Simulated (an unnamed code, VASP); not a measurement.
**Cross-check of CCl between VASP and the unnamed code**

Wanted: the spread between two codes on one cell, functional and k mesh. Of the first pair: The structure shown is the end of the unnamed-code relaxation below.

Main program and level: unnamed code; plane waves, with VASP 6.6.1 beside it; single point at LDA.

### 1. Set-up

The cell holds 4 atoms: 2 C and 2 Cl. Cell: a = 2.843 Å, b = 2.843 Å, c = 31.831 Å, α = 90.0°, β = 90.0°, γ = 120.0°. Vacuum lies along c.

### 2. The unnamed code: relaxation, LDA

The unnamed code runs on its PAW soft_1 files.

This run makes the geometry at which the two programs are then compared.

File input.yaml:

```yaml
crystal:
  lattice:
    - [2.8432487974, 3.2514e-06, 0.0]
    - [-1.4216272145, 2.4623240621, 0.0]
    - [0.0, 0.0, 31.8306043296]
  atoms:
    - { symbol: C, position: [0.0, 0.0, 0.2594929784] }
    - { symbol: C, position: [0.3333333333, 0.6666666667, 0.2750645759] }
    - { symbol: Cl, position: [0.0, 0.0, 0.2049493311] }
    - { symbol: Cl, position: [0.3333333333, 0.6666666667, 0.3296082231] }
  periodic: [true, true, false]
kpoints:
  mp_grid: { grid: [9, 9, 1] }
hamiltonian:
  xc: lda
  pseudopotentials: { kind: paw, paw: { folder: soft_1 }, xc_functional: pbe }
scf:
  occupations: { method: gaussian, width: 0.02 }
output:
  forces: true
  stress: true
  eigenvalues: true
  write_density: true
  write_potential: true
  elf: true
  volumetric_format: npy
relax:
  adjacent_minimum: "off"
  f_tol: 0.005
  max_steps: 80
  cell: { stress_2d_tol: 0.02 }
```

Command:

```console
dft run input.yaml --threads 8 --pin off --max-ram 16384MiB --backend cpu --events-out ev --progress --plain --runs-dir out
```

Some long numbers in the logs are rounded to 6 decimals here.

Output:

```text
Engine: dft, aarch64-unknown-linux-gnu
Pseudopotentials: kind: paw
Pseudopotential: C, paw, valence charge 4, recommended cutoff 420 eV (normal), soft_1/C.paw
Pseudopotential: Cl, paw, valence charge 7, recommended cutoff 420 eV (normal), soft_1/Cl.paw
Functional definition: SPW92
  exchange = slater_x
  correlation = pw_c
Crystal: 4 atoms, lattice volume = 222.846 Å³
Basis set: ecut = 420 eV, 4379 PW (Γ)
Bands: 15, of which v1, the nominal top of the filled ones, is band 11 counted from 1 (10 counted from 0)
Symmetry: 12 space group operations
Space group: P-3m1 (ITA 164), of the structure as read, at distance tolerance 6.1e-5 Å
k-points: 12 of 81
Non-local potential: C, projectors of the file, l = 0: 2, l = 1: 2, l = 2: 1
Non-local potential: Cl, projectors of the file, l = 0: 2, l = 1: 2, l = 2: 1
PAW form: soft (Blöchl's): semilocal exchange-correlation on the pseudo side does not see the compensation charge
PAW frozen core: C, regenerated for the run's functional, and the local potential with it (the file was generated under x = pbe(κ = 0.804, μ = 0.219515), c = pbe(β = 0.066725))
PAW frozen core: Cl, regenerated for the run's functional, and the local potential with it (the file was generated under x = pbe(κ = 0.804, μ = 0.219515), c = pbe(β = 0.066725))
PAW one-centre angular grid: C, 110 points (default); XC on 64 Gauss nodes
PAW one-centre angular grid: Cl, 110 points (default); XC on 64 Gauss nodes
Initial density: superposition of atomic densities (neutral atoms: chi_scale 0, normalization atom)
Initial wavefunctions: pseudopotential atomic-orbital guess
Functional: x = slater, c = lda
SCF iter   1: F=—  HF=-2571.983876 eV  |F-HF|=—  |Δ(HF+E_count)|=         —  Δρ=2.90e-2  dr2=1.32e0  ethr=3.10e-3  ⟨swp⟩=14.9  Hψ=1938  notcnv=0
preconditioner: auto → Resta (q_TF=auto, 1.855 Å⁻¹)  ε∞=1.9  [insulator: Δε(μ)=1.569 eV  Ē_g=12.650 eV  σ=0.020 eV  W_gap=1.00  n_scr=18 (ndim 8)  ℏωp=11.7 eV  f_vac=0.752  D(μ)=0.00/eV (n_scr^D=0)  ε∞_Penn≈1.9  vacuum switching on, ρ_ref=1.2e-2 e/Å³]
SCF iter   2: F=—  HF=-2571.602025 eV  |F-HF|=—  |Δ(HF+E_count)|=   3.82e-1  Δρ=1.29e-2  dr2=2.47e-1  ethr=3.10e-3  ⟨swp⟩=4.5  Hψ=510  notcnv=0
SCF iter   3: F=—  HF=-2571.549853 eV  |F-HF|=—  |Δ(HF+E_count)|=   5.22e-2  Δρ=4.86e-3  dr2=1.58e-1  ethr=1.12e-3  ⟨swp⟩=4.2  Hψ=477  notcnv=0
SCF iter   4: F=—  HF=-2571.518734 eV  |F-HF|=—  |Δ(HF+E_count)|=   3.11e-2  Δρ=1.10e-3  dr2=1.75e-3  ethr=7.17e-4  ⟨swp⟩=3.6  Hψ=396  notcnv=0
SCF iter   5: F=—  HF=-2571.519745 eV  |F-HF|=—  |Δ(HF+E_count)|=   1.01e-3  Δρ=4.31e-4  dr2=3.78e-4  ethr=7.94e-6  ⟨swp⟩=3.1  Hψ=470  notcnv=0
SCF iter   6: F=—  HF=-2571.519679 eV  |F-HF|=—  |Δ(HF+E_count)|=   6.62e-5  Δρ=6.87e-5  dr2=1.12e-5  ethr=1.72e-6  ⟨swp⟩=3.0  Hψ=352  notcnv=0
SCF iter   7: F=—  HF=-2571.519748 eV  |F-HF|=—  |Δ(HF+E_count)|=   6.91e-5  Δρ=8.60e-6  dr2=1.65e-7  ethr=5.08e-8  ⟨swp⟩=2.8  Hψ=357  notcnv=0
iter 8 did not close the SCF: its close was put off until two iterations running show no level that it waits for move by more than its bar (scf_convergence_deferred on its scf_iter line)
SCF iter   8: F=-2571.519748 eV  HF=-2571.519748 eV  |F-HF|=5.80e-10  |Δ(HF+E_count)|=   9.00e-8  Δρ=1.22e-6  dr2=2.36e-9  ethr=4.55e-10  ⟨swp⟩=18.3  Hψ=2106  notcnv=0
SCF iter   9: F=-2571.519748 eV  HF=-2571.519748 eV  |F-HF|=6.46e-11  |Δ(HF+E_count)|=  9.69e-11  Δρ=2.60e-7  dr2=1.26e-10  ethr=1.07e-11  ⟨swp⟩=7.2  Hψ=1300  notcnv=0
SCF 1 converged in 9 iterations: F = -2571.519748 eV  dr2 = 1.26e-10
  greatest PAW one-centre occupation: 0.902 electrons in one spin orbital (limit 2), on the Cl atom at site 3 (counted from 0), in its partial waves of l = 0
relax step   1: F+E_penalty+E_count = -2571.51974837 eV  Δ(F+E_penalty+E_count) = +0.000e0 eV  max|allowed force component| = 5.587e-4 eV/Å  Δτ_max = 0.0000 Å  P = +0.002 N/m  Ω = 222.846 Å³  fix = [c, alpha, beta]  reactions: c +0.000 N/m  (9 SCF iters, dr2 threshold 1.00e-7 eV, accepted)
Initial density: handed on by an earlier stage of this run
Initial wavefunctions: pseudopotential atomic-orbital guess (no wavefunctions were taken with the density)
[...]
SCF iter   1: F=—  HF=-2571.519681 eV  |F-HF|=—  |Δ(HF+E_count)|=         —  Δρ=3.10e-6  dr2=4.09e-8  ethr=3.45e-6  ⟨swp⟩=4.7  Hψ=2548  notcnv=0
eigensolver tolerance schedule: the retry pair's looser diagonalisation over-reported the residual by 18541.44 of it (diagonalisation noise at an unbounded share of the residual, at the tolerance the schedule requests for it); recorded, not acted on — ethr = c·dr2/N_el stays at c = 1.0e-1
preconditioner: auto → Resta (q_TF=auto, 1.855 Å⁻¹)  ε∞=1.9  [insulator: Δε(μ)=1.178 eV  Ē_g=12.468 eV  σ=0.020 eV  W_gap=1.00  n_scr=18 (ndim 8)  ℏωp=11.7 eV  f_vac=0.760  D(μ)=0.00/eV (n_scr^D=0)  ε∞_Penn≈1.9  vacuum switching on, ρ_ref=1.1e-2 e/Å³]
SCF iter   2: F=—  HF=-2571.519748 eV  |F-HF|=—  |Δ(HF+E_count)|=   6.69e-5  Δρ=3.88e-6  dr2=1.00e-7  ethr=1.86e-10  ⟨swp⟩=5.9  Hψ=731  notcnv=0
SCF iter   3: F=—  HF=-2571.519748 eV  |F-HF|=—  |Δ(HF+E_count)|=   1.68e-8  Δρ=1.81e-6  dr2=1.59e-8  ethr=1.86e-10  ⟨swp⟩=2.1  Hψ=232  notcnv=0
SCF iter   4: F=—  HF=-2571.519748 eV  |F-HF|=—  |Δ(HF+E_count)|=   2.01e-9  Δρ=1.09e-6  dr2=5.12e-9  ethr=7.23e-11  ⟨swp⟩=1.9  Hψ=216  notcnv=0
SCF iter   5: F=—  HF=-2571.519748 eV  |F-HF|=—  |Δ(HF+E_count)|=  6.27e-10  Δρ=4.03e-7  dr2=4.99e-10  ethr=2.33e-11  ⟨swp⟩=2.9  Hψ=280  notcnv=0
SCF iter   6: F=—  HF=-2571.519748 eV  |F-HF|=—  |Δ(HF+E_count)|=  3.55e-11  Δρ=3.77e-7  dr2=6.28e-10  ethr=2.27e-12  ⟨swp⟩=2.6  Hψ=307  notcnv=0
SCF iter   7: F=—  HF=-2571.519748 eV  |F-HF|=—  |Δ(HF+E_count)|=  9.82e-11  Δρ=2.01e-7  dr2=1.80e-10  ethr=2.27e-12  ⟨swp⟩=1.8  Hψ=212  notcnv=0
SCF iter   8: F=—  HF=-2571.519748 eV  |F-HF|=—  |Δ(HF+E_count)|=  2.27e-11  Δρ=6.74e-8  dr2=2.00e-11  ethr=1.00e-12  ⟨swp⟩=2.7  Hψ=286  notcnv=0
SCF iter   9: F=—  HF=-2571.519748 eV  |F-HF|=—  |Δ(HF+E_count)|=  1.27e-11  Δρ=3.90e-8  dr2=6.59e-12  ethr=1.00e-12  ⟨swp⟩=1.2  Hψ=187  notcnv=0
SCF iter  10: F=-2571.519748 eV  HF=-2571.519748 eV  |F-HF|=2.96e-11  |Δ(HF+E_count)|=  2.14e-11  Δρ=5.92e-9  dr2=1.45e-13  ethr=1.00e-12  ⟨swp⟩=9.3  Hψ=1216  notcnv=0
SCF 2 converged in 10 iterations: F = -2571.519748 eV  dr2 = 1.45e-13
relax step   2: F+E_penalty+E_count = -2571.51974837 eV  Δ(F+E_penalty+E_count) = -7.367e-11 eV  max|allowed force component| = 5.500e-4 eV/Å  Δτ_max = 0.0000 Å  P = +0.002 N/m  Ω = 222.846 Å³  fix = [c, alpha, beta]  reactions: c +0.000 N/m  stress off target by 2.48e-3 N/m on what of the cell is left free  SCF on the basis re-selected at this cell (its energy is not comparable with the rows above)  (10 SCF iters)
basis re-selected at this cell: Δ(F+E_penalty+E_count) = -7.367e-11 eV, ΔP = +0.000 N/m vs the last step (what re-selecting the basis moved, of the pressure what is left beyond the Pulay correction that the steps carried, after the strain that the cell walked since its last selection, with what the two solves' SCF thresholds leave and, on support functions, any second-order correction that the steps lacked; it is no  [...]
WARN: The output density's exchange-correlation potential varies sharply where the density is thin. Do not read a vacuum level from v_tot or v_xc, or from such a field of the output density. On a cell that repeats whose density bears no net charge and no dipole along the vacuum's axis use v_es (v_loc + v_h of the components); under efield.dipole_correction with no amplitude use v_es + v_field, which holds any externa [...]
SCF converged after 10 iterations
Free energy (F): -2571.519748 eV
Harris-Foulkes:  -2571.519748 eV  (|F-HF|=2.96e-11)
Internal energy: -2571.519748 eV  (E = F + TS)
E sigma→0 (E₀):  -2571.519748 eV
Fermi energy:    -3.150392 eV
--- Per-component energies (eV) ---
  E_band       = -276.206687
  E_kinetic    = 478.525863
  E_local      = -38315.160646  (includes V_loc(G=0)·N_el)
  E_nonlocal   = 113.746592
  E_hartree    = 18908.745218
  E_xc         = -305.534958
  E_vxc        = -347.090040  (∫ρ·V_xc dr)
  E_paw        = -1433.802225  (= ΣΔE_a)
  E_vpaw       = -23.719175  (= ΣTr[D̂ρ^β])
  E_aug_tail   = 0.000249  (compensation charges beyond the density's cutoff)
  E_ewald      = 17981.453509
  E_core_change = 0.506649  (= ΣΔE_core)
  E_smearing   = -0.000000  (= −TS)
  E_closure    = -0.000000  (closes the sum)
  Σ components = -2571.519748   (vs F -2571.519748, Δ=0.00e0)
--- Forces (eV/Å), atoms counted from 1 ---
  atom   1  C     -0.00000000    -0.00000000     0.00051196
  atom   2  C      0.00000000     0.00000000    -0.00051196
  atom   3  Cl     0.00000000     0.00000000     0.00054999
  atom   4  Cl    -0.00000000    -0.00000000    -0.00054999
  max |Σ_I F_I| component: 1.06e-16 eV/Å
--- 2D stress c σ (N/m, compression-positive) ---
        0.002478      -0.000000       0.000000
       -0.000000       0.002478       0.000000
        0.000000       0.000000       0.000000
  P = ½ c Tr σ = 0.0025 N/m
--- Band table (eV; the first three rows and the last of 12) ---
  k-point 0: bands = [... 7 lower, -5.0252, -5.0252, -3.7393, -3.7393, -2.5617, -1.6892 (-1.6892°), -1.0772, -0.1204]
  k-point 1: bands = [... 7 lower, -5.8641, -5.1606, -4.6520, -3.9360, -2.2944, -1.1836 (-1.1836°), -0.8703, 0.0797]
  k-point 2: bands = [... 7 lower, -7.4441, -6.5754, -5.5467, -4.3948, -1.7466, -1.4693, -0.4237, 1.2863]
  k-point 11: bands = [... 7 lower, -9.7506, -8.5335, -8.5335, -8.3240, 0.2045, 0.2045, 1.0233, 2.8218]
  ° read free of the cell's end (the report's vacuum.weakly_bound_levels)
--- Relaxed structure (1 steps of the walk, 1 accepted, 1 SCFs on fresh bases) ---
  F+E_penalty+E_count = -2571.51974837 eV   max|allowed force component| = 5.500e-4 eV/Å   (the final SCF, on the basis selected at the relaxed cell)
  cell:  # Å, volume = 222.8462 Å³
    - [2.843249, 3.2514028881634937e-6, 0.0]
    - [-1.421627, 2.462324, 0.0]
    - [0.0, 0.0, 31.8306043296]
  atoms:
    - { symbol: C, position: [9.251858539620023e-18, -5.08852219630634e-17, 0.259492978375] }
    - { symbol: C, position: [0.333333, 0.666667, 0.275064575875] }
    - { symbol: Cl, position: [9.251858539620023e-18, -5.08852219630634e-17, 0.204949] }
    - { symbol: Cl, position: [0.333333, 0.666667, 0.329608] }
```

Elapsed: 1.3 s, on 8 threads of Arm Neoverse V2, shared host; peak memory 0.5 GiB.

In the SCF lines HF is the Harris–Foulkes energy and dr2 the Hartree energy of the density residual, in eV; the loop may stop once dr2 is under the threshold and the program's other checks hold. Hψ counts applications of the Hamiltonian.

### 3. VASP: single point, LDA, relaxed cell, pair 1

The same cell, functional (in two slightly different forms), mesh and smearing now go to VASP, with its own data sets.

Lines of VASP's logs that name or quote its potential files are left out.

File INCAR:

```
SYSTEM = CCl
PREC = Accurate
ENCUT = 520
EDIFF = 1E-06
NELM = 120
ISMEAR = 0
SIGMA = 0.02
LREAL = .FALSE.
ALGO = Normal
GGA = CA
NBANDS = 17
LORBIT = 11
LWAVE = .FALSE.
LCHARG = .FALSE.
ISIF = 2
LDIPOL = .TRUE.
IDIPOL = 3
DIPOL = 0.5 0.5 0.267
LVHAR = .TRUE.
LASPH = .TRUE.
GGA_COMPAT = .FALSE.
EFERMI = MIDGAP
NELMDL = -8
KPAR = 2
```

File POSCAR:

```
CCl
1.0
    2.8432487974      0.0000032514      0.0000000000
   -1.4216272145      2.4623240621      0.0000000000
    0.0000000000      0.0000000000     31.8306043296
C Cl
2 2
Direct
    0.0000000000      0.0000000000      0.2594929784
    0.3333333333      0.6666666667      0.2750645759
    0.0000000000      0.0000000000      0.2049493311
    0.3333333333      0.6666666667      0.3296082231
```

File KPOINTS:

```
Automatic mesh
0
Gamma
9 9 1
0 0 0
```

The projector-augmented-wave data sets are C and Cl (LDA family, release 64).

Command:

```console
mpirun -np 2 vasp_std
```

Output:

```text
[banner, memory and clock lines left out]
running    2 mpi-ranks, on    1 nodes
 distrk:  each k-point on    1 cores,    2 groups
 distr:  one band on    1 cores,    1 groups

 POSCAR found type information on POSCAR C Cl
 POSCAR found :  2 types and       4 ions
 LDA part: xc-table for (Slater(with rela. corr.)+CA(PZ))
 , standard interpolation
 POSCAR, INCAR and KPOINTS ok, starting setup
 FFT: planning ... GRIDC
 FFT: planning ... GRID_SOFT
 FFT: planning ... GRID
 WAVECAR not read
 entering main loop
       N       E                     dE             d eps       ncg     rms          rms(c)
DAV:   1     0.213798415632E+03    0.21380E+03   -0.81080E+03   408   0.967E+02
DAV:   2     0.723414983980E+01   -0.20656E+03   -0.19297E+03   633   0.199E+02
DAV:   3    -0.221669025883E+02   -0.29401E+02   -0.29295E+02   539   0.962E+01
DAV:   4    -0.227773828547E+02   -0.61048E+00   -0.60907E+00   587   0.166E+01
DAV:   5    -0.227929991150E+02   -0.15616E-01   -0.15601E-01   599   0.251E+00
DAV:   6    -0.227933819284E+02   -0.38281E-03   -0.38271E-03   608   0.374E-01
DAV:   7    -0.227933930125E+02   -0.11084E-04   -0.11084E-04   632   0.541E-02
DAV:   8    -0.227933935852E+02   -0.57270E-06   -0.57266E-06   592   0.103E-02    0.180E+01
DAV:   9    -0.224141799758E+02    0.37921E+00   -0.27517E-01   516   0.355E+00    0.102E+01
DAV:  10    -0.222764720897E+02    0.13771E+00   -0.35376E-01   574   0.359E+00    0.120E+00
DAV:  11    -0.222736498068E+02    0.28223E-02   -0.12144E-02   582   0.785E-01    0.395E-01
DAV:  12    -0.222729710777E+02    0.67873E-03   -0.25428E-03   621   0.331E-01    0.867E-02
DAV:  13    -0.222728980717E+02    0.73006E-04   -0.33677E-04   548   0.120E-01    0.400E-02
DAV:  14    -0.222730655876E+02   -0.16752E-03   -0.16682E-04   563   0.675E-02    0.258E-02
[...]
DAV:  18    -0.222743225806E+02   -0.16048E-03   -0.78185E-06   525   0.109E-02    0.213E-03
DAV:  19    -0.222743791392E+02   -0.56559E-04   -0.17064E-06   479   0.582E-03    0.144E-03
DAV:  20    -0.222744090705E+02   -0.29931E-04   -0.11266E-06   459   0.407E-03    0.127E-03
DAV:  21    -0.222744138063E+02   -0.47357E-05   -0.10143E-07   482   0.151E-03    0.521E-04
DAV:  22    -0.222744215895E+02   -0.77832E-05   -0.36791E-07   446   0.201E-03    0.239E-04
DAV:  23    -0.222744231417E+02   -0.15522E-05   -0.38454E-08   455   0.690E-04    0.152E-04
DAV:  24    -0.222744244256E+02   -0.12840E-05   -0.36371E-08   415   0.549E-04    0.892E-05
DAV:  25    -0.222744250014E+02   -0.57579E-06   -0.61866E-09   409   0.295E-04
   1 F= -.22274425E+02 E0= -.22274425E+02  d E =0.000000E+00
```

Parts of OUTCAR (step 3):

```text
ion  position               nearest neighbor table
   1  0.000  0.000  0.259-   2 1.71   2 1.71   2 1.71   3 1.74
   2  0.333  0.667  0.275-   1 1.71   1 1.71   1 1.71   4 1.74
   3  0.000  0.000  0.205-   1 1.74
   4  0.333  0.667  0.330-   2 1.74

  LATTYP: Found a hexagonal cell.
 ALAT       =     2.8432487974
 C/A-ratio  =    11.1951526573

 Subroutine GETGRP returns: Found 12 space group operations
 (whereof  6 operations were pure point group operations)

The static configuration has the point symmetry C_3v.
 The point group associated with its full space group is D_3d.

 Found     12 irreducible k-points:

   k-points           NKPTS =     12   k-points in BZ     NKDIM =     12   number of bands    NBANDS=     17

   dimension x,y,z NGX =    24 NGY =   24 NGZ =  240
   dimension x,y,z NGXF=    48 NGYF=   48 NGZF=  480

   ENCUT  =  520.0 eV  38.22 Ry    6.18 a.u.   5.29  5.29 59.18*2*pi/ulx,y,z

   NELECT =      22.0000    total number of electrons

 k-points in reciprocal lattice and weights: Automatic mesh
   0.00000000  0.00000000  0.00000000       0.012
   0.11111111 -0.00000000  0.00000000       0.074
   0.22222222 -0.00000000  0.00000000       0.074
   0.33333333  0.00000000  0.00000000       0.074
   0.44444444 -0.00000000  0.00000000       0.074
   0.11111111  0.11111111  0.00000000       0.074
   0.22222222  0.11111111  0.00000000       0.148
   0.33333333  0.11111111  0.00000000       0.148
   0.44444444  0.11111111  0.00000000       0.074
   0.22222222  0.22222222  0.00000000       0.074
   0.33333333  0.22222222  0.00000000       0.148
   0.33333333  0.33333333  0.00000000       0.025

 dipolmoment           0.000000      0.000000      0.000001 electrons x Angstroem

 average (electrostatic) potential at core
       1 -63.6133       2 -63.6133       3-101.9982       4-101.9982

 E-fermi :  -0.7948

 k-point     1 :       0.0000    0.0000    0.0000
  band No.  band energies     occupation
    ...
      7      -6.0769      2.00000
      8      -2.6822      2.00000
      9      -2.6822      2.00000
     10      -1.3977      2.00000
     11      -1.3977      2.00000
     12      -0.1920      0.00000
     13       0.7006      0.00000
     14       1.3083      0.00000
     15       2.2469      0.00000
     16       2.2469      0.00000
    ...

 k-point     2 :       0.1111   -0.0000    0.0000
  band No.  band energies     occupation
    ...
      7      -6.4409      2.00000
      8      -3.5222      2.00000
      9      -2.8186      2.00000
     10      -2.3094      2.00000
     11      -1.5945      2.00000
     12       0.0791      0.00000
     13       1.1983      0.00000
     14       1.5139      0.00000
     15       2.4507      0.00000
     16       2.6643      0.00000
    ...

 k-point     3 :       0.2222   -0.0000    0.0000
  band No.  band energies     occupation
    ...
      7      -7.1887      2.00000
      8      -5.1040      2.00000
      9      -4.2328      2.00000
     10      -3.2062      2.00000
     11      -2.0536      2.00000
     12       0.6237      0.00000
     13       0.9150      0.00000
     14       1.9649      0.00000
     15       3.5558      0.00000
     16       3.6205      0.00000
    ...

  Total        0.0202905      0.0202905     -0.3018853     -0.0000000      0.0000000     -0.0000000
  in kB        0.1458810      0.1458810     -2.1704379     -0.0000000      0.0000000     -0.0000000
  external PRESSURE =      -0.6262253 kB  Pullay stress =       0.0000000 kB

  energy-cutoff  :      520.00
  volume of cell :      222.85
      direct lattice vectors                 reciprocal lattice vectors
     2.843248797  0.000003251  0.000000000     0.351710107  0.203060461  0.000000000
    -1.421627214  2.462324062  0.000000000    -0.000000464  0.406120118  0.000000000
     0.000000000  0.000000000 31.830604330     0.000000000  0.000000000  0.031416306

 POSITION                                       TOTAL-FORCE (eV/Angst)
 -----------------------------------------------------------------------------------
      0.00000      0.00000      8.25982         0.000000      0.000000     -0.082301
     -0.00000      1.64155      8.75547        -0.000000      0.000000      0.082301
      0.00000      0.00000      6.52366         0.000000      0.000000      0.077829
     -0.00000      1.64155     10.49163         0.000000     -0.000000     -0.077829
 -----------------------------------------------------------------------------------
    total drift:                                0.000000     -0.000000      0.000015

  FREE ENERGIE OF THE ION-ELECTRON SYSTEM (eV)
  ---------------------------------------------------
  free  energy   TOTEN  =       -22.2744250014 eV

  energy  without entropy=      -22.2744250014  energy(sigma->0) =      -22.27442500

 vacuum level on the upper side and lower side of the slab         2.351         2.351

 total charge
# of ion       s       p       d       tot
------------------------------------------
    1        0.800   1.474   0.000   2.274
    2        0.800   1.474   0.000   2.274
    3        1.610   3.552   0.000   5.162
    4        1.610   3.552   0.000   5.162
--------------------------------------------------
tot          4.821  10.051   0.000  14.872

[... 3 further parts left out ...]
```

The run ends at a pressure of -0.06 GPa, with forces up to 0.082 eV/Å.

[end of part 1 of 2]

[Lines on the potential files, build, host, timing and source positions are cut from VASP's logs without a mark.]

[Logs are printed without paths, hosts, clocks, repeated set-up lines and the standing remarks that a program may print on its own settings, such as how far it seeks lower states.]

[Hosts, paths, dates, database ids (printed as entryN), source tags and the programs' standing remarks are cut or masked in the printed files.]
